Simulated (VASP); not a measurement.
Input of a VASP 6.6.1 run:

File INCAR:

```
SYSTEM = TePb
ALGO = Normal ; EDIFF = 1E-8
ENCUT = 520 ; ISIF = 2
ISMEAR = 0 ; LASPH = .True.
LCALCEPS = .True. ; LCHARG = .False.
LMIXTAU = .True. ; LREAL = .False.
LWAVE = .False. ; METAGGA = R2SCAN
NELM = 100 ; PREC = Accurate
SIGMA = 0.01
```

Contents of KPOINTS:

```
k-points
0
Gamma
  6 6 6
  0 0 0
```

File POSCAR:

```
TePb
1.0
    0.0000000000      3.3985503228      3.3985503228
    3.3985503228      0.0000000000      3.3985503228
    3.3985503228      3.3985503228      0.0000000000
Pb Te
1 1
Direct
    0.0000000000      0.0000000000      0.0000000000
    0.5000000000      0.5000000000      0.5000000000
```

Potentials or basis: VASP PAW PBE potentials, release 64 (Pb_d, Te).

Launch:

```sh
$ cat potpaw_PBE.64/Pb_d/POTCAR potpaw_PBE.64/Te/POTCAR > POTCAR
$ mpirun -np 1 vasp_std > vasp.out
```

Q: What does it give for the electronic dielectric tensor (diagonal)?

A: 19.28.

Q: Estimate the Born charges (mean of the diagonal).

A: Pb +5.58; Te -5.58 e.

Q: Predict the band gap on the k mesh.

A: 1.28 eV.

Born effective charge tensors (e):
atom 1, Pb
```
5.58 0.00 0.00
0.00 5.58 0.00
0.00 0.00 5.58
```
atom 2, Te
```
-5.58  0.00  0.00
 0.00 -5.58  0.00
 0.00  0.00 -5.58
```

Caveat: the cell differs from its parent crystal (strain +4.0%); spin-orbit coupling is left out, which moves the levels of the heavy elements. A k mesh can miss the band edges.

The VASP run behind this (2 atoms in its input) took 43 min on one MPI rank of Intel Xeon Platinum 8488C (Sapphire Rapids). The host was shared with other jobs, which can slow a run.

Follow-up:

The output of the VASP run above holds a warning:

```
One or more components of EFIELD_PEAD are too large for comfort. In
all probability, you are too near to the onset of Zener tunneling.
Possible SOLUTIONS:
) Choose a smaller electric field.
) Use a less dense grid of k-points.
```

The finite field is too strong for this gap and k mesh. Near the onset of Zener tunnelling the polarised state is no longer stable, and the response needn't be linear. A weaker field also needs a tight EDIFF, as the signal shrinks with it.

The run was repeated with this line in the INCAR, and nothing else changed:

```
EFIELD_PEAD = 0.002 0.002 0.002
```

The warning no longer appears.

|  | first run | second run |
| --- | --- | --- |
| electronic dielectric constant, mean of the diagonal | 19.28 | 19.24 |
| largest Born charge in size, mean of the diagonal (e) | 5.58 | 5.61 |

With the change the largest Born charge rises by 0.03 e. The weaker field's signal is nearer the noise of the electronic convergence, so the difference is a guide to the uncertainty rather than a correction.

Both runs used VASP 6.6.1, the later one in a build with local bug fixes that don't change this comparison. The second took 20 min on one core of an Intel Xeon 6975P-C, on a shared host.
